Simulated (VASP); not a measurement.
# InP: how numerical settings change the zone-centre modes, part 2 of 2

Aim: test the modes of InP against the numerical settings. The starting structure is a measured crystal structure from the Crystallography Open Database.

VASP 6.6.1.

Results so far: reference T2 302.8 cm⁻¹.

### Step 3. Modes with a 5×5×5 mesh

Level of this step: LDA; plane waves and PAW (In_d, P) (VASP).

Against step 2 the input has a 5×5×5 mesh.

File INCAR:

```
SYSTEM = InP
PREC = Accurate
ENCUT = 450
EDIFF = 1E-08
NELM = 100
ISMEAR = 0
SIGMA = 0.03
LREAL = .FALSE.
ALGO = Normal
GGA = CA
NBANDS = 15
LORBIT = 11
LWAVE = .FALSE.
LCHARG = .FALSE.
KPAR = 4
IBRION = 8
LEPSILON = .TRUE.
ISIF = 2
```

File POSCAR:

```
InP
1.0
    0.0000000000      2.9143661100      2.9143661100
    2.9143661100      0.0000000000      2.9143661100
    2.9143661100      2.9143661100      0.0000000000
In P
1 1
Direct
    0.0000000000      0.0000000000      0.0000000000
    0.7500000000      0.7500000000      0.7500000000
```

File KPOINTS:

```
Automatic mesh
0
Gamma
5 5 5
0 0 0
```

The projector-augmented-wave data sets are In_d and P (LDA family, release 64).

Launch:

```console
$ mpirun -np 4 vasp_std
```

Log:

```text
[... set-up lines as in an earlier step ...]
 entering main loop
       N       E                     dE             d eps       ncg     rms          rms(c)
DAV:   1     0.106448188668E+03    0.10645E+03   -0.77355E+03   300   0.120E+03
DAV:   2    -0.296996766769E+01   -0.10942E+03   -0.10561E+03   328   0.297E+02
DAV:   3    -0.990170418443E+01   -0.69317E+01   -0.69044E+01   391   0.759E+01
DAV:   4    -0.100866050115E+02   -0.18490E+00   -0.18486E+00   381   0.135E+01
[...]
DAV:  14    -0.963428294481E+01    0.14594E-07   -0.29629E-08   391   0.282E-03    0.300E-03
DAV:  15    -0.963428293436E+01    0.10448E-07   -0.33862E-08   349   0.175E-03    0.708E-04
DAV:  16    -0.963428293452E+01   -0.15370E-09   -0.19183E-09   171   0.277E-04
   1 F= -.96342829E+01 E0= -.96342829E+01  d E =-.243113E-11
 Linear response reoptimize wavefunctions to high precision
DAV:   1    -0.963428293452E+01   -0.75033E-11   -0.21262E-10   227   0.130E-04
 Linear response G [H, r] |phi>, progress :
  Direction:   1
       N       E                     dE             d eps       ncg     rms
[...]
RMM:  20    -0.236872598256E+00   -0.31525E-07   -0.30261E-08   624   0.149E-06    0.866E-08
 first order change of Fermi-energy   0.31895E-04
 force on displaced ion       1 direction 1 :  -8.288   0.000   0.000
 Born effective charge ion    1 direction 1 :   2.588   0.000   0.000
 Linear response progress:
  Degree of freedom:   2/  2
       N       E                     dE             d eps       ncg     rms          rms(c)
RMM:   1    -0.501502872491E-01   -0.50150E-01    0.36086E-02  1704   0.185E+00
RMM:   2    -0.483806014490E-01    0.17697E-02   -0.40210E-04  1320   0.654E-01    0.154E-01
RMM:   3    -0.489536281660E-01   -0.57303E-03   -0.16585E-03  1489   0.281E-01    0.595E-02
RMM:   4    -0.492028095337E-01   -0.24918E-03   -0.24968E-04  1514   0.106E-01    0.182E-02
[...]
RMM:  12    -0.492224988854E-01   -0.64453E-07    0.10405E-08  1626   0.298E-05    0.381E-05
RMM:  13    -0.492224510233E-01    0.47862E-07    0.17856E-08  1594   0.109E-05    0.161E-05
RMM:  14    -0.492224604161E-01   -0.93928E-08   -0.16862E-09  1453   0.502E-06    0.490E-06
 first order change of Fermi-energy   0.38384E-04
 force on displaced ion       2 direction 1 :  -8.254   0.000   0.000
 Born effective charge ion    2 direction 1 :  -3.728   0.000   0.000
 Born effective charges drift removed
 Linear response finished
```

Elapsed: 31 s, on 4 MPI ranks of AMD EPYC 9R45, shared host; peak memory 0.7 GiB; 2 min of CPU time.

Parts of OUTCAR (step 3):

```text
  Total        0.0073819      0.0073819      0.0073819      0.0000000     -0.0000000      0.0000000
  in kB        0.2389009      0.2389009      0.2389009      0.0000000     -0.0000000      0.0000000
  external PRESSURE =       0.2389009 kB  Pullay stress =       0.0000000 kB

 POSITION                                       TOTAL-FORCE (eV/Angst)
 -----------------------------------------------------------------------------------
      0.00000      0.00000      0.00000         0.000000     -0.000000      0.000000
      4.37155      4.37155      4.37155        -0.000000      0.000000     -0.000000
 -----------------------------------------------------------------------------------
    total drift:                                0.000000      0.000000      0.000000

 MACROSCOPIC STATIC DIELECTRIC TENSOR (including local field effects in DFT)
 ------------------------------------------------------
          40.632817     0.000000    -0.000000
           0.000000    40.632817    -0.000000
          -0.000000     0.000000    40.632817
 ------------------------------------------------------

 MACROSCOPIC STATIC DIELECTRIC TENSOR IONIC CONTRIBUTION
 ------------------------------------------------------
           4.416383     0.000000    -0.000000
           0.000000     4.416383     0.000000
          -0.000000     0.000000     4.416383
 ------------------------------------------------------

[... 1 part as in an earlier step ...]

[... 1 further part left out ...]
```

With a 5×5×5 mesh the mode is T2 303.5 cm⁻¹, +0.7 cm⁻¹ from the reference.

### Step 4. Modes with a cutoff of 260 eV

Against step 2 the input has ENCUT = 260.

Edit INCAR of step 3 so:

```diff
@@ -2,3 +2,3 @@
 PREC = Accurate
-ENCUT = 450
+ENCUT = 260
 EDIFF = 1E-08
```

POSCAR is that of step 3.

File KPOINTS:

```
Automatic mesh
0
Gamma
10 10 10
0 0 0
```

Launch:

```console
$ mpirun -np 4 vasp_std
```

Log:

```text
[... set-up lines as in an earlier step ...]
 entering main loop
       N       E                     dE             d eps       ncg     rms          rms(c)
DAV:   1     0.868284629834E+02    0.86828E+02   -0.57430E+03  1441   0.799E+02
DAV:   2    -0.542704940263E+01   -0.92256E+02   -0.89546E+02  1648   0.231E+02
DAV:   3    -0.100112432595E+02   -0.45842E+01   -0.45714E+01  1795   0.571E+01
DAV:   4    -0.101061558725E+02   -0.94913E-01   -0.94897E-01  1866   0.912E+00
[...]
DAV:  12    -0.966882570173E+01    0.27194E-05   -0.60963E-06  1621   0.163E-02    0.978E-03
DAV:  13    -0.966882573271E+01   -0.30978E-07   -0.64289E-07  1858   0.429E-03    0.776E-03
DAV:  14    -0.966882572359E+01    0.91234E-08   -0.26300E-08  1755   0.281E-03
   1 F= -.96688257E+01 E0= -.96688257E+01  d E =-.145608E-20
 Linear response reoptimize wavefunctions to high precision
DAV:   1    -0.966882571605E+01    0.75338E-08   -0.29538E-08  1851   0.136E-03
DAV:   2    -0.966882571628E+01   -0.22919E-09   -0.17411E-09  1450   0.232E-04
[...]
RMM:  17    -0.233349210929E+00   -0.40367E-09   -0.85227E-08  9816   0.342E-05    0.126E-05
 first order change of Fermi-energy   0.37295E-05
 force on displaced ion       1 direction 1 :  -8.282  -0.000  -0.000
 Born effective charge ion    1 direction 1 :   2.484   0.000   0.000
 Linear response progress:
  Degree of freedom:   2/  2
       N       E                     dE             d eps       ncg     rms          rms(c)
RMM:   1    -0.501050878504E-01   -0.50105E-01    0.35629E-02 10827   0.177E+00
RMM:   2    -0.482933947879E-01    0.18117E-02   -0.81160E-04  8323   0.588E-01    0.155E-01
RMM:   3    -0.487567453260E-01   -0.46335E-03   -0.13049E-03  9360   0.236E-01    0.594E-02
RMM:   4    -0.489895344704E-01   -0.23279E-03   -0.17141E-04  9606   0.893E-02    0.173E-02
[...]
RMM:  11    -0.490128776213E-01   -0.47763E-07   -0.16618E-07 10624   0.744E-05    0.227E-05
RMM:  12    -0.490128545481E-01    0.23073E-07   -0.14533E-07 10459   0.335E-05    0.540E-06
RMM:  13    -0.490128509319E-01    0.36162E-08   -0.25061E-08  9192   0.181E-05    0.139E-05
 first order change of Fermi-energy   0.11492E-03
 force on displaced ion       2 direction 1 :  -8.234   0.000   0.000
 Born effective charge ion    2 direction 1 :  -2.543   0.000   0.000
 Born effective charges drift removed
 Linear response finished
```

Elapsed: 67 s, on 4 MPI ranks; peak memory 0.82 GiB; 4.4 min of CPU time.

From OUTCAR (step 4):

```text
  Total       -0.0678345     -0.0678345     -0.0678345      0.0000000     -0.0000000     -0.0000000
  in kB       -2.1953247     -2.1953247     -2.1953247      0.0000000     -0.0000000     -0.0000000
  external PRESSURE =      -2.1953247 kB  Pullay stress =       0.0000000 kB

 POSITION                                       TOTAL-FORCE (eV/Angst)
 -----------------------------------------------------------------------------------
      0.00000      0.00000      0.00000         0.000000      0.000000      0.000000
      4.37155      4.37155      4.37155        -0.000000     -0.000000     -0.000000
 -----------------------------------------------------------------------------------
    total drift:                               -0.000002     -0.000002     -0.000002

 MACROSCOPIC STATIC DIELECTRIC TENSOR (including local field effects in DFT)
 ------------------------------------------------------
          14.510657    -0.000000     0.000000
           0.000000    14.510657     0.000000
           0.000000     0.000000    14.510657
 ------------------------------------------------------

 MACROSCOPIC STATIC DIELECTRIC TENSOR IONIC CONTRIBUTION
 ------------------------------------------------------
           2.802815    -0.000000     0.000000
          -0.000000     2.802815     0.000000
           0.000000     0.000000     2.802815
 ------------------------------------------------------

[... 1 part as in an earlier step ...]

[... 1 further part left out ...]
```

With a cutoff of 260 eV the mode is T2 303.2 cm⁻¹, +0.4 cm⁻¹ from the reference.

### Step 5. Modes with a 12×12×12 mesh

Against step 2 the input has a 12×12×12 mesh.

Edit INCAR of step 4 so:

```diff
@@ -2,3 +2,3 @@
 PREC = Accurate
-ENCUT = 260
+ENCUT = 450
 EDIFF = 1E-08
```

POSCAR is that of step 4.

File KPOINTS:

```
Automatic mesh
0
Gamma
12 12 12
0 0 0
```

Launch:

```console
$ mpirun -np 4 vasp_std
```

Log:

```text
[... set-up lines as in an earlier step ...]
 entering main loop
       N       E                     dE             d eps       ncg     rms          rms(c)
DAV:   1     0.107969962008E+03    0.10797E+03   -0.78740E+03  2174   0.122E+03
DAV:   2    -0.276495319699E+01   -0.11073E+03   -0.10625E+03  2328   0.293E+02
DAV:   3    -0.992431484768E+01   -0.71594E+01   -0.71236E+01  2797   0.773E+01
DAV:   4    -0.101079138590E+02   -0.18360E+00   -0.18353E+00  2655   0.136E+01
[...]
DAV:  14    -0.967480762601E+01    0.25879E-07   -0.39716E-08  2734   0.309E-03    0.312E-03
DAV:  15    -0.967480761563E+01    0.10380E-07   -0.33132E-08  2664   0.174E-03    0.797E-04
DAV:  16    -0.967480761573E+01   -0.10618E-09   -0.14601E-09  1556   0.255E-04
   1 F= -.96748076E+01 E0= -.96748076E+01  d E =-.188138E-16
 Linear response reoptimize wavefunctions to high precision
DAV:   1    -0.967480761578E+01   -0.50932E-10   -0.21717E-10  1801   0.167E-04
 Linear response G [H, r] |phi>, progress :
  Direction:   1
       N       E                     dE             d eps       ncg     rms
[...]
RMM:  16    -0.236889394370E+00    0.80857E-09   -0.16353E-08 17045   0.732E-05    0.595E-06
 first order change of Fermi-energy   0.11134E-04
 force on displaced ion       1 direction 1 :  -8.249   0.000   0.000
 Born effective charge ion    1 direction 1 :   2.478   0.000   0.000
 Linear response progress:
  Degree of freedom:   2/  2
       N       E                     dE             d eps       ncg     rms          rms(c)
RMM:   1    -0.503451883795E-01   -0.50345E-01    0.33490E-02 17846   0.184E+00
RMM:   2    -0.482478995110E-01    0.20973E-02   -0.33281E-04 13705   0.654E-01    0.153E-01
RMM:   3    -0.488216005002E-01   -0.57370E-03   -0.15651E-03 15542   0.276E-01    0.587E-02
RMM:   4    -0.490670826741E-01   -0.24548E-03   -0.20358E-04 15771   0.104E-01    0.180E-02
[...]
RMM:  10    -0.490902298365E-01   -0.93598E-08    0.32021E-07 16926   0.228E-04    0.720E-05
RMM:  11    -0.490903342634E-01   -0.10443E-06   -0.65881E-08 17558   0.976E-05    0.455E-05
RMM:  12    -0.490903420781E-01   -0.78148E-08    0.20770E-08 17333   0.454E-05    0.461E-05
 first order change of Fermi-energy   0.93603E-04
 force on displaced ion       2 direction 1 :  -8.215  -0.000  -0.000
 Born effective charge ion    2 direction 1 :  -2.506   0.000   0.000
 Born effective charges drift removed
 Linear response finished
```

It took 3.3 min on 4 MPI ranks; peak memory 1.9 GiB; 13 min of CPU time.

Parts of OUTCAR (step 5):

```text
  Total        0.0010027      0.0010027      0.0010027      0.0000000      0.0000000      0.0000000
  in kB        0.0324506      0.0324506      0.0324506      0.0000000      0.0000000      0.0000000
  external PRESSURE =       0.0324506 kB  Pullay stress =       0.0000000 kB

 POSITION                                       TOTAL-FORCE (eV/Angst)
 -----------------------------------------------------------------------------------
      0.00000      0.00000      0.00000         0.000000      0.000000      0.000000
      4.37155      4.37155      4.37155        -0.000000     -0.000000     -0.000000
 -----------------------------------------------------------------------------------
    total drift:                                0.000000      0.000000      0.000000

 MACROSCOPIC STATIC DIELECTRIC TENSOR (including local field effects in DFT)
 ------------------------------------------------------
          12.997112    -0.000000    -0.000000
           0.000000    12.997112    -0.000000
           0.000000     0.000000    12.997112
 ------------------------------------------------------

 MACROSCOPIC STATIC DIELECTRIC TENSOR IONIC CONTRIBUTION
 ------------------------------------------------------
           2.762115     0.000000    -0.000000
           0.000000     2.762115     0.000000
          -0.000000     0.000000     2.762115
 ------------------------------------------------------

[... 1 part as in an earlier step ...]

[... 1 further part left out ...]
```

With a 12×12×12 mesh the mode is T2 302.8 cm⁻¹, as with the reference.

### Step 6. Modes with finite displacements

Against step 2 the input has IBRION = 6, NFREE = 2, POTIM = 0.015 and no LEPSILON (also changed: NSW).

Edit INCAR of step 5 so:

```diff
@@ -15,4 +15,6 @@
 KPAR = 4
-IBRION = 8
-LEPSILON = .TRUE.
+IBRION = 6
+NFREE = 2
+POTIM = 0.015
+NSW = 1
 ISIF = 2
```

POSCAR is that of step 5.

File KPOINTS:

```
Automatic mesh
0
Gamma
10 10 10
0 0 0
```

Launch:

```console
$ mpirun -np 4 vasp_std
```

Log:

```text
[... set-up lines as in an earlier step ...]
 entering main loop
       N       E                     dE             d eps       ncg     rms          rms(c)
[... 16 cycles as in an earlier step ...]
   1 F= -.96743684E+01 E0= -.96743684E+01  d E =-.939260E-15
[...]
2 F= -.96734369E+01 E0= -.96734369E+01  d E =-.704360E-13
[...]
3 F= -.96734369E+01 E0= -.96734369E+01  d E =-.710449E-13
[...]
4 F= -.96734439E+01 E0= -.96734439E+01  d E =-.713435E-13
[...]
5 F= -.96734439E+01 E0= -.96734439E+01  d E =-.712792E-13
 Finite differences progress:
  Degree of freedom:   2/  2
  Displacement:        2/  2
  Total:               4/  4
```

Elapsed: 31 s, on 4 MPI ranks; peak memory 1.1 GiB; 2 min of CPU time.

Parts of OUTCAR (step 6):

```text
  Total       -0.0003709      0.0022848      0.0022848      0.0000000     -0.1244458      0.0000000
  in kB       -0.0120040      0.0739428      0.0739428      0.0000000     -4.0274362      0.0000000
  external PRESSURE =       0.0452939 kB  Pullay stress =       0.0000000 kB

 POSITION                                       TOTAL-FORCE (eV/Angst)
 -----------------------------------------------------------------------------------
      0.00000      0.00000      0.00000        -0.123212     -0.000000     -0.000000
      4.35655      4.37155      4.37155         0.123212      0.000000      0.000000
 -----------------------------------------------------------------------------------
    total drift:                               -0.000044     -0.000000     -0.000000

  FREE ENERGIE OF THE ION-ELECTRON SYSTEM (eV)
  ---------------------------------------------------
  free  energy   TOTEN  =        -9.6734439417 eV

  energy  without entropy=       -9.6734439417  energy(sigma->0) =       -9.67344394

[... 2 parts as in an earlier step ...]

[... 1 further part left out ...]
[key lines of the parts left out:]
E-fermi :   5.3527
```

The last energy, forces and stress in OUTCAR belong to the last displaced cell, not to that of POSCAR.

With finite displacements the mode is T2 302.7 cm⁻¹, -0.1 cm⁻¹ from the reference.

### Step 7. The runs compared

```
                 run     T2                method  core minutes
           reference  302.8   perturbation theory          9.47
        a 5×5×5 mesh  303.5   perturbation theory          2.07
  a cutoff of 260 eV  303.2   perturbation theory          4.47
     a 12×12×12 mesh  302.8   perturbation theory          13.2
finite displacements  302.7  finite displacements          2.07
```

Modes are in cm⁻¹, degenerate ones as one, matched between runs by symmetry and order. A number in brackets counts the listed modes of one symmetry from the lowest. The symmetry labels come from an automatic analysis and can be wrong where levels nearly coincide. Core minutes are wall time times ranks of the run shown, on a shared host.

### Step 8. Outcome

```yaml
t2_reference: 302.8 cm⁻¹
t2_a_5x5x5_mesh: 303.5 cm⁻¹
t2_a_cutoff_of_260_ev: 303.2 cm⁻¹
t2_a_12x12x12_mesh: 302.8 cm⁻¹
t2_finite_displacements: 302.7 cm⁻¹
```

In words: The largest change comes with a 5×5×5 mesh: +0.7 cm⁻¹ in T2. On finer settings the modes change by less than 0.1 cm⁻¹ with a 12×12×12 mesh. Other changes move the modes by more: +0.7 cm⁻¹ in T2 with a 5×5×5 mesh and +0.4 cm⁻¹ in T2 with a cutoff of 260 eV. The dielectric constants and Born charges in the logs aren't compared here; at a small gap they can be far off, and in a run without a gap they mean nothing. The frequencies are harmonic, and the splitting of polar modes by their long-range field is left out. Further runs on this material are not shown.

### A fault in the set-up: too coarse a k mesh for the dielectric tensor

The dielectric tensor of the phonon run in step 3 comes from a 5×5×5 mesh. It converges far more slowly with the k mesh than the energy does, because the transitions with the least energy weigh most and often lie in a small part of the zone. VASP doesn't warn of that, so only denser meshes can show it.

The rerun has a denser mesh (without the modes, to save time). Changes to INCAR:

```diff
-KPAR = 4
-IBRION = 8
```

KPOINTS:

```
Automatic mesh
0
Gamma
40 40 40
0 0 0
```

VASP rounds the bands to 16 for these ranks. Before and after:

| run | k mesh | ε∞ xx | wall time |
| --- | --- | --- | --- |
| first run | 5×5×5 | 40.633 | 31 s |
| the same again | 5×5×5 | 40.633 | 17 s (on 32 ranks) |
| test | 8×8×8 | 17.811 | 24 s (on 32 ranks) |
| test | 10×10×10 | 14.416 | 33 s (on 32 ranks) |
| test | 15×15×15 | 12.123 | 87 s (on 32 ranks) |
| test | 20×20×20 | 11.669 | 3.3 min (on 32 ranks) |
| test | 30×30×30 | 11.499 | 10 min (on 32 ranks) |
| rerun | 40×40×40 | 11.476 | 56 min |

The last step of the series changes these results by at most 0.023 in ε∞, which is about how well the rerun is converged in this setting. The first run was on 4 MPI ranks of AMD EPYC 9R45 (Zen 5), shared host. The new runs used another build of VASP 6.6.1, and the rerun was on 8 MPI ranks of AMD EPYC (Zen 4) in a virtual machine, shared host.

The same test was made on these other runs of the study:

| run | quantity | first | rerun | wall time, on various hosts |
| --- | --- | --- | --- | --- |
| LDA phonon run, 10×10×10 mesh (step 4), rerun on 40×40×40 | ε∞ xx | 14.511 | 11.477 | 67 s (4 ranks) → 16 min (32 ranks) |
| LDA phonon run, 12×12×12 mesh (step 5), rerun on 36×36×36 | ε∞ xx | 12.997 | 11.481 | 3.3 min (4 ranks) → 44 min (8 ranks) |

ε∞ xx goes from 40.633 to 11.476 (-71.8 %). The new values replace the first ones. Whatever else rests on the first run is still printed as it gave it, and may be off too.

[Lines on the potential files, build, host, timing and source positions are cut from VASP's logs without a mark.]

[Logs are printed without paths, hosts, clocks, repeated set-up lines and the standing remarks that a program may print on its own settings, such as how far it seeks lower states.]

[Hosts, paths, dates, database ids (printed as entryN), source tags and the programs' standing remarks are cut or masked in the printed files.]
